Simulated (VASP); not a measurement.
# EuMn2As2 with PBEsol + D3(BJ) + U: from relaxation to properties

Aim: relax EuMn2As2, then compute properties on the relaxed cell. The steps: relaxing cell and atoms (PBEsol + D3(BJ) + U), second relaxation, single point with fields (PBEsol + D3(BJ) + U), density of states (PBEsol + D3(BJ) + U), independent-particle dielectric function (PBEsol + D3(BJ) + U) and field gradients at the nuclei (PBEsol + D3(BJ) + U). Left out of this account: at least 2 further runs (bands with PBEsol + U: it diverged and was aborted). The start is a computed cell from the Materials Project.

Main program and level: VASP 6.6.1; PBEsol with D3(BJ), DFT+U (Eu f 5 eV, Mn d 5 eV), spin-polarised from a ferromagnetic start; plane waves and PAW (Eu, Mn_pv, As).

Experimental background.

For EuMn2As2, trigonal CaAl2Si2-type (Sn-flux single crystal), “Metallic behavior induced by potassium doping of the trigonal antiferromagnetic insulator EuMn2As2” (2016, arxiv:1606.03969) gives, by magnetisation: moment of Eu (saturation moment per Eu) 7 μB [field-induced saturation moment from magnetisation, not the zero-field ordered moment].

### Step 1. Set-up

Before any relaxation, the start is as follows. Symmetry: P-3m1, No. 164, trigonal system. The conventional cell has a = 4.015 Å, b = 4.015 Å, c = 7.125 Å, α = 90.00°, β = 90.00°, γ = 120.00°. Nearest to Eu lie 6 As at 3.04 Å. Nearest to Mn lie 4 As at 2.42 to 2.45 Å. Nearest to As lie 4 Mn at 2.42 to 2.45 Å and 3 Eu at 3.04 Å. Farther neighbours are not listed.

Coordinates:

```xyz
5
Lattice="4.0148 0.0000 0.0000 -2.0074 3.4769 0.0000 0.0000 0.0000 7.1247" Properties=species:S:1:pos:R:3 pbc="T T T"
Eu    0.0000    0.0000    0.0000
Mn    2.0074    1.1590    2.7479
Mn    0.0000    2.3179    4.3769
As    2.0074    1.1590    5.1643
As    0.0000    2.3179    1.9604
```

### Step 2. Relaxing cell and atoms (PBEsol + D3(BJ) + U)

Properties are meant for the cell that this level of theory prefers, so cell and atoms are relaxed first (ISIF = 3) until forces and stress are small; EDIFFG sets the threshold. PBEsol restores the gradient expansion of exchange and is tuned for the cells of solids. A dispersion term adds the long-range attraction that semilocal functionals lack. D3 with Becke-Johnson damping keeps a finite attraction at short range. A Hubbard U penalises fractional filling of the localised shell, which semilocal functionals favour.

INCAR reads:

```
SYSTEM = EuMn2As2
PREC = Accurate
ENCUT = 450
EDIFF = 1E-06
NELM = 150
ISMEAR = 1
SIGMA = 0.2
LREAL = .FALSE.
ALGO = Normal
GGA = PS
IVDW = 12
NBANDS = 35
ISPIN = 2
MAGMOM = 7 4 4 0 0
LDAU = .TRUE.
LDAUTYPE = 2
LDAUL = 3 2 -1
LDAUU = 5 5 0
LDAUJ = 0 0 0
LDAUPRINT = 1
LASPH = .TRUE.
LMAXMIX = 6
AMIX = 0.2
BMIX = 1E-04
AMIX_MAG = 0.8
BMIX_MAG = 1E-04
LORBIT = 11
LWAVE = .FALSE.
LCHARG = .FALSE.
KPAR = 4
IBRION = 2
NSW = 60
ISIF = 3
EDIFFG = -0.01
```

POSCAR reads:

```
EuMn2As2
1.0
    4.0148046450      0.0000000000      0.0000000000
   -2.0074023225      3.4769228138      0.0000000000
    0.0000000000      0.0000000000      7.1247420000
Eu Mn As
1 2 2
Direct
    0.0000000000      0.0000000000      0.0000000000
    0.6666666700      0.3333333300      0.3856790000
    0.3333333300      0.6666666700      0.6143210000
    0.6666666700      0.3333333300      0.7248430000
    0.3333333300      0.6666666700      0.2751570000
```

KPOINTS reads:

```
Automatic mesh
0
Gamma
7 7 3
0 0 0
```

Potentials, in the order of the species: Eu, Mn_pv and As (PBE family, release 64).

Command:

```console
$ mpirun -np 4 vasp_std
```

Output:

```text
[banner, memory and clock lines left out]
running    4 mpi-ranks, on    1 nodes
 distrk:  each k-point on    1 cores,    4 groups
 distr:  one band on    1 cores,    1 groups

 POSCAR found type information on POSCAR EuMnAs
 POSCAR found :  3 types and       5 ions
|                                                                             |
|               ----> ADVICE to this user running VASP <----                  |
|                                                                             |
|     You enforced a specific xc type in the INCAR file but a different       |
|     [... a line on the potential file left out ...]
|     I HOPE YOU KNOW WHAT YOU ARE DOING!                                     |
|                                                                             |

 LDA part: xc-table for (Slater+PW92), standard interpolation
 POSCAR, INCAR and KPOINTS ok, starting setup
 FFT: planning ... GRIDC
 FFT: planning ... GRID_SOFT
 FFT: planning ... GRID
 WAVECAR not read
 entering main loop
       N       E                     dE             d eps       ncg     rms          rms(c)
DAV:   1     0.456944413838E+03    0.45694E+03   -0.23731E+04  4174   0.487E+03
DAV:   2     0.485443885386E+02   -0.40840E+03   -0.38157E+03  3684   0.656E+02
DAV:   3    -0.250754657449E+02   -0.73620E+02   -0.68997E+02  4101   0.191E+02
DAV:   4    -0.322014413562E+02   -0.71260E+01   -0.68586E+01  5016   0.564E+01
DAV:   5    -0.329145779942E+02   -0.71314E+00   -0.69971E+00  5304   0.153E+01    0.405E+01
DAV:   6    -0.368460378634E+02   -0.39315E+01   -0.52950E+01  4946   0.119E+02    0.776E+01
DAV:   7    -0.370446705781E+02   -0.19863E+00   -0.10642E+01  5056   0.400E+01    0.229E+01
DAV:   8    -0.376708515718E+02   -0.62618E+00   -0.28102E+00  4911   0.178E+01    0.176E+01
DAV:   9    -0.377075591859E+02   -0.36708E-01   -0.58044E-01  5224   0.923E+00    0.136E+01
DAV:  10    -0.376264767335E+02    0.81082E-01   -0.36404E-01  4848   0.117E+01    0.837E+00
DAV:  11    -0.376760737033E+02   -0.49597E-01   -0.25412E-01  5139   0.645E+00    0.567E+00
DAV:  12    -0.376471988884E+02    0.28875E-01   -0.18361E-01  4661   0.779E+00    0.357E+00
DAV:  13    -0.376470024882E+02    0.19640E-03   -0.51739E-02  5336   0.343E+00    0.508E+00
DAV:  14    -0.376485007266E+02   -0.14982E-02   -0.14646E-02  4544   0.622E-01    0.497E+00
DAV:  15    -0.376492113249E+02   -0.71060E-03   -0.21558E-03  5156   0.864E-01    0.431E+00
DAV:  16    -0.376513057392E+02   -0.20944E-02   -0.13433E-02  4573   0.300E+00    0.425E+00
DAV:  17    -0.376557777285E+02   -0.44720E-02   -0.95856E-03  5105   0.151E+00    0.415E+00
DAV:  18    -0.376531262397E+02    0.26515E-02   -0.38330E-03  4850   0.112E+00    0.295E+00
DAV:  19    -0.376496266061E+02    0.34996E-02   -0.63536E-03  4745   0.200E+00    0.206E+00
DAV:  20    -0.376487427958E+02    0.88381E-03   -0.36004E-03  5250   0.106E+00    0.114E+00
DAV:  21    -0.376488775365E+02   -0.13474E-03   -0.14876E-03  5247   0.448E-01    0.869E-01
DAV:  22    -0.376488423750E+02    0.35161E-04   -0.60440E-04  4842   0.484E-01    0.494E-01
DAV:  23    -0.376489080398E+02   -0.65665E-04   -0.47764E-04  5160   0.255E-01    0.328E-01
DAV:  24    -0.376488948677E+02    0.13172E-04   -0.32617E-04  4565   0.397E-01    0.112E-01
DAV:  25    -0.376489107684E+02   -0.15901E-04   -0.20208E-04  5248   0.907E-02    0.102E-01
DAV:  26    -0.376489143575E+02   -0.35891E-05   -0.39726E-05  3592   0.405E-02    0.136E-01
DAV:  27    -0.376489146491E+02   -0.29160E-06   -0.23904E-06  1988   0.152E-02
|                                                                             |
|           W    W    AA    RRRRR   N    N  II  N    N   GGGG   !!!           |
|           W    W   A  A   R    R  NN   N  II  NN   N  G    G  !!!           |
|           W    W  A    A  R    R  N N  N  II  N N  N  G       !!!           |
|           W WW W  AAAAAA  RRRRR   N  N N  II  N  N N  G  GGG   !            |
|           WW  WW  A    A  R   R   N   NN  II  N   NN  G    G                |
|           W    W  A    A  R    R  N    N  II  N    N   GGGG   !!!           |
|                                                                             |
|     Your highest band is occupied at some k-points! Unless you are          |
|     performing a calculation for an insulator or semiconductor, without     |
|     unoccupied bands, you have included TOO FEW BANDS!! Please increase     |
|     the parameter NBANDS in file INCAR to ensure that the highest band      |
|     is unoccupied at all k-points. It is always recommended to include      |
|     a few unoccupied bands to accelerate the convergence of                 |
|     molecular-dynamics runs (even for insulators or semiconductors),        |
|     since the presence of unoccupied bands improves wavefunction            |
|     prediction and helps to suppress 'band-crossings'.                      |
|                                                                             |

   1 F= -.39442714E+02 E0= -.39442926E+02  d E =-.394427E+02  mag=    16.4779
 curvature:   0.00 expect dE= 0.000E+00 dE for cont linesearch  0.000E+00
 trial: gam= 0.00000 g(F)=  0.593E+00 g(S)=  0.191E+01 ort = 0.000E+00 (trialstep = 0.100E+01)
 search vector abs. value=  0.250E+01
 bond charge predicted
       N       E                     dE             d eps       ncg     rms          rms(c)
DAV:   1    -0.919022479430E+02   -0.54253E+02   -0.75209E+02  3815   0.413E+02    0.425E+02
DAV:   2    -0.491336087630E+02    0.42769E+02   -0.60582E+02  4180   0.176E+02    0.105E+02
DAV:   3    -0.723809359575E+02   -0.23247E+02   -0.28897E+02  4608   0.189E+02    0.165E+02
DAV:   4    -0.390063375747E+02    0.33375E+02   -0.38730E+02  4434   0.830E+01    0.882E+01
DAV:   5    -0.420780109534E+02   -0.30717E+01   -0.24582E+01  4786   0.240E+01    0.436E+01
DAV:   6    -0.408162234855E+02    0.12618E+01   -0.44889E+00  4701   0.219E+01    0.694E+01
DAV:   7    -0.396662288017E+02    0.11500E+01   -0.35330E+00  4514   0.318E+01    0.676E+01
DAV:   8    -0.397514597397E+02   -0.85231E-01   -0.30054E+00  4712   0.433E+01    0.707E+01
DAV:   9    -0.402257469786E+02   -0.47429E+00   -0.31836E+00  4962   0.362E+01    0.398E+01
DAV:  10    -0.398070026825E+02    0.41874E+00   -0.33815E+00  4551   0.251E+01    0.339E+01
DAV:  11    -0.396612303177E+02    0.14577E+00   -0.14676E+00  4867   0.232E+01    0.207E+01
DAV:  12    -0.392966036958E+02    0.36463E+00   -0.11424E+00  4808   0.599E+00    0.119E+01
DAV:  13    -0.387358703142E+02    0.56073E+00   -0.14526E+00  4867   0.241E+01    0.249E+01
DAV:  14    -0.387116033942E+02    0.24267E-01   -0.64359E-01  5050   0.550E+00    0.892E+00
DAV:  15    -0.387396849134E+02   -0.28082E-01   -0.12387E-01  4421   0.392E+00    0.647E+00
DAV:  16    -0.387152334450E+02    0.24451E-01   -0.92331E-02  4485   0.423E+00    0.299E+00
DAV:  17    -0.386996073440E+02    0.15626E-01   -0.48501E-02  5460   0.340E+00    0.245E+00
DAV:  18    -0.387059566318E+02   -0.63493E-02   -0.31901E-02  4863   0.114E+00    0.423E+00
DAV:  19    -0.386945269664E+02    0.11430E-01   -0.40356E-02  4675   0.472E+00    0.283E+00
DAV:  20    -0.386983799468E+02   -0.38530E-02   -0.13343E-02  4738   0.772E-01    0.103E+00
DAV:  21    -0.386968032335E+02    0.15767E-02   -0.33194E-03  4827   0.878E-01    0.123E+00
DAV:  22    -0.386967075172E+02    0.95716E-04   -0.72795E-04  4932   0.237E-01    0.790E-01
DAV:  23    -0.386943938847E+02    0.23136E-02   -0.78104E-03  4356   0.199E+00    0.187E+00
DAV:  24    -0.386944421458E+02   -0.48261E-04   -0.22712E-03  5006   0.316E-01    0.113E+00
DAV:  25    -0.386944766412E+02   -0.34495E-04   -0.59295E-04  4887   0.177E-01    0.195E-01
DAV:  26    -0.386944462942E+02    0.30347E-04   -0.23490E-04  4384   0.298E-01    0.680E-01
DAV:  27    -0.386944562002E+02   -0.99060E-05   -0.73674E-05  5278   0.115E-01    0.208E-01
DAV:  28    -0.386944585503E+02   -0.23502E-05   -0.24045E-05  4890   0.646E-02    0.107E-01
DAV:  29    -0.386944594592E+02   -0.90887E-06   -0.15713E-05  5072   0.563E-02    0.666E-02
DAV:  30    -0.386944594382E+02    0.20982E-07   -0.13739E-05  3663   0.515E-02    0.853E-02
DAV:  31    -0.386944603754E+02   -0.93714E-06   -0.37283E-06  2511   0.333E-02
|                                                                             |
|           W    W    AA    RRRRR   N    N  II  N    N   GGGG   !!!           |
|           W    W   A  A   R    R  NN   N  II  NN   N  G    G  !!!           |
|           W    W  A    A  R    R  N N  N  II  N N  N  G       !!!           |
|           W WW W  AAAAAA  RRRRR   N  N N  II  N  N N  G  GGG   !            |
|           WW  WW  A    A  R   R   N   NN  II  N   NN  G    G                |
|           W    W  A    A  R    R  N    N  II  N    N   GGGG   !!!           |
|                                                                             |
|     Your highest band is occupied at some k-points! Unless you are          |
|     performing a calculation for an insulator or semiconductor, without     |
|     unoccupied bands, you have included TOO FEW BANDS!! Please increase     |
|     the parameter NBANDS in file INCAR to ensure that the highest band      |
|     is unoccupied at all k-points. It is always recommended to include      |
|     a few unoccupied bands to accelerate the convergence of                 |
|     molecular-dynamics runs (even for insulators or semiconductors),        |
|     since the presence of unoccupied bands improves wavefunction            |
|     prediction and helps to suppress 'band-crossings'.                      |
|                                                                             |

   2 F= -.40525218E+02 E0= -.40525272E+02  d E =-.108250E+01  mag=    16.9576
[...]
|     Your highest band is occupied at some k-points! Unless you are          |
[... from here on, the cycles between the ionic steps are left out ...]
   3 F= -.40641457E+02 E0= -.40641443E+02  d E =-.119874E+01  mag=    16.9041
[...]
|     Your highest band is occupied at some k-points! Unless you are          |
   4 F= -.40672061E+02 E0= -.40672133E+02  d E =-.122935E+01  mag=    16.8654
   5 F= -.40674334E+02 E0= -.40674449E+02  d E =-.123162E+01  mag=    16.8477
   6 F= -.40746180E+02 E0= -.40746206E+02  d E =-.718463E-01  mag=    16.8522
   7 F= -.40803677E+02 E0= -.40804123E+02  d E =-.129343E+00  mag=    16.8420
   8 F= -.40806340E+02 E0= -.40806679E+02  d E =-.132007E+00  mag=    16.8443
   9 F= -.40820211E+02 E0= -.40820633E+02  d E =-.138712E-01  mag=    16.8470
  10 F= -.40820214E+02 E0= -.40820634E+02  d E =-.138740E-01  mag=    16.8471
  11 F= -.40821658E+02 E0= -.40822031E+02  d E =-.144333E-02  mag=    16.8405
  12 F= -.40821749E+02 E0= -.40822106E+02  d E =-.153451E-02  mag=    16.8388
  13 F= -.40822379E+02 E0= -.40822748E+02  d E =-.630351E-03  mag=    16.8467
  14 F= -.40822387E+02 E0= -.40822757E+02  d E =-.638387E-03  mag=    16.8476
 curvature:  -1.18 expect dE=-0.582E-04 dE for cont linesearch -0.792E-07
 trial: gam= 0.07657 g(F)=  0.956E-05 g(S)=  0.398E-04 ort = 0.878E-05 (trialstep = 0.146E+01)
 search vector abs. value=  0.574E-04
 bond charge predicted
       N       E                     dE             d eps       ncg     rms          rms(c)
DAV:   1    -0.387801222727E+02    0.41401E-03   -0.12813E-02  3872   0.296E+00    0.353E-01
DAV:   2    -0.387801713006E+02   -0.49028E-04   -0.21117E-03  4218   0.601E-01    0.145E-01
DAV:   3    -0.387801006127E+02    0.70688E-04   -0.93889E-05  4960   0.183E-01    0.112E-01
DAV:   4    -0.387800389133E+02    0.61699E-04   -0.38842E-05  4478   0.139E-01    0.525E-02
DAV:   5    -0.387800115867E+02    0.27327E-04   -0.22959E-05  4782   0.992E-02    0.356E-02
DAV:   6    -0.387799960322E+02    0.15554E-04   -0.14787E-05  4336   0.112E-01    0.217E-02
DAV:   7    -0.387799960808E+02   -0.48596E-07   -0.13125E-05  3448   0.399E-02    0.192E-02
DAV:   8    -0.387799963890E+02   -0.30812E-06   -0.22922E-06  2154   0.138E-02
|                                                                             |
|           W    W    AA    RRRRR   N    N  II  N    N   GGGG   !!!           |
|           W    W   A  A   R    R  NN   N  II  NN   N  G    G  !!!           |
|           W    W  A    A  R    R  N N  N  II  N N  N  G       !!!           |
|           W WW W  AAAAAA  RRRRR   N  N N  II  N  N N  G  GGG   !            |
|           WW  WW  A    A  R   R   N   NN  II  N   NN  G    G                |
|           W    W  A    A  R    R  N    N  II  N    N   GGGG   !!!           |
|                                                                             |
|     Your highest band is occupied at some k-points! Unless you are          |
|     performing a calculation for an insulator or semiconductor, without     |
|     unoccupied bands, you have included TOO FEW BANDS!! Please increase     |
|     the parameter NBANDS in file INCAR to ensure that the highest band      |
|     is unoccupied at all k-points. It is always recommended to include      |
|     a few unoccupied bands to accelerate the convergence of                 |
|     molecular-dynamics runs (even for insulators or semiconductors),        |
|     since the presence of unoccupied bands improves wavefunction            |
|     prediction and helps to suppress 'band-crossings'.                      |
|                                                                             |

  15 F= -.40822422E+02 E0= -.40822797E+02  d E =-.350101E-04  mag=    16.8478
 trial-energy change:   -0.000035  1 .order   -0.000040   -0.000073   -0.000007
 step:   1.8725(harm=  1.6229)  dis= 0.00137  next Energy=   -40.822423 (dE=-0.359E-04)
 reached required accuracy - stopping structural energy minimisation
```

It took 6.1 min on 4 MPI ranks of AMD EPYC 9R45, shared host; peak memory 1.2 GiB; 24 min of CPU time.

The logs omit lines about the potential files and the build; timing stands in the text.

### Rerun: too few bands

The log of the cell relaxation in step 2 has this warning:

```text
 -----------------------------------------------------------------------------
|                                                                             |
|           W    W    AA    RRRRR   N    N  II  N    N   GGGG   !!!           |
|           W    W   A  A   R    R  NN   N  II  NN   N  G    G  !!!           |
|           W    W  A    A  R    R  N N  N  II  N N  N  G       !!!           |
|           W WW W  AAAAAA  RRRRR   N  N N  II  N  N N  G  GGG   !            |
|           WW  WW  A    A  R   R   N   NN  II  N   NN  G    G                |
|           W    W  A    A  R    R  N    N  II  N    N   GGGG   !!!           |
|                                                                             |
|     Your highest band is occupied at some k-points! Unless you are          |
|     performing a calculation for an insulator or semiconductor, without     |
|     unoccupied bands, you have included TOO FEW BANDS!! Please increase     |
|     the parameter NBANDS in file INCAR to ensure that the highest band      |
|     is unoccupied at all k-points. It is always recommended to include      |
|     a few unoccupied bands to accelerate the convergence of                 |
|     molecular-dynamics runs (even for insulators or semiconductors),        |
|     since the presence of unoccupied bands improves wavefunction            |
|     prediction and helps to suppress 'band-crossings'.                      |
|                                                                             |
 -----------------------------------------------------------------------------
```

With 35 bands, the top one holds electrons at some k points. With no empty band above it, the run can't tell whether further states should hold some too. If they should, the Fermi level and all that follows from it are off.

The rerun has more bands. Changes to INCAR:

```diff
-NBANDS = 35
+NBANDS = 56
```

Started by `mpirun -np 4 vasp_std`, it ends with:

```text
DAV:   7    -0.387809232224E+02    0.12351E-04   -0.11925E-05  8432   0.320E-02    0.563E-02
DAV:   8    -0.387809211426E+02    0.20798E-05   -0.11662E-05  8312   0.307E-02    0.373E-02
DAV:   9    -0.387809219138E+02   -0.77125E-06   -0.23650E-06  5032   0.737E-03
  15 F= -.40822413E+02 E0= -.40822800E+02  d E =-.999991E-05  mag=    16.8487
 trial-energy change:   -0.000010  1 .order   -0.000036   -0.000099    0.000027
 step:   0.6782(harm=  1.1110)  dis= 0.00072  next Energy=   -40.822424 (dE=-0.208E-04)
 reached required accuracy - stopping structural energy minimisation
```

The runs side by side:

| run | bands | energy (eV) | Fermi energy (eV) | moment of the cell (μB) | wall time |
| --- | --- | --- | --- | --- | --- |
| first run | 35 | -40.8228 | 4.911 | 16.848 | 6.1 min |
| the same again | 35 | -40.8228 | 4.915 | 16.847 | 11 min |
| test | 48 | -40.8228 | 4.912 | 16.848 | 14 min |
| rerun | 56 | -40.8228 | 4.907 | 16.849 | 15 min |

The last two rows agree within 0.005 eV and 0.002 μB, so these results are converged in this setting to about that. The warning on the bands is gone from the rerun's log. The first run was on 4 MPI ranks of AMD EPYC 9R45 (Zen 5), shared host. The new runs used another build of VASP 6.6.1, on 4 MPI ranks of AMD EPYC (Zen 3) in a virtual machine, shared host.

The Fermi energy goes from 4.911 to 4.907 eV. The other numbers above are still those of the first settings.

(Continued in part 2 of 7.)

[Lines on the potential files, build, host, timing and source positions are cut from VASP's logs without a mark.]

[Logs are printed without paths, hosts, clocks, repeated set-up lines and the standing remarks that a program may print on its own settings, such as how far it seeks lower states.]

[Hosts, paths, dates, database ids (printed as entryN), source tags and the programs' standing remarks are cut or masked in the printed files.]

[In band tables of VASP the shares of atoms and orbitals are scaled to a sum of 1 inside the atoms' spheres.]
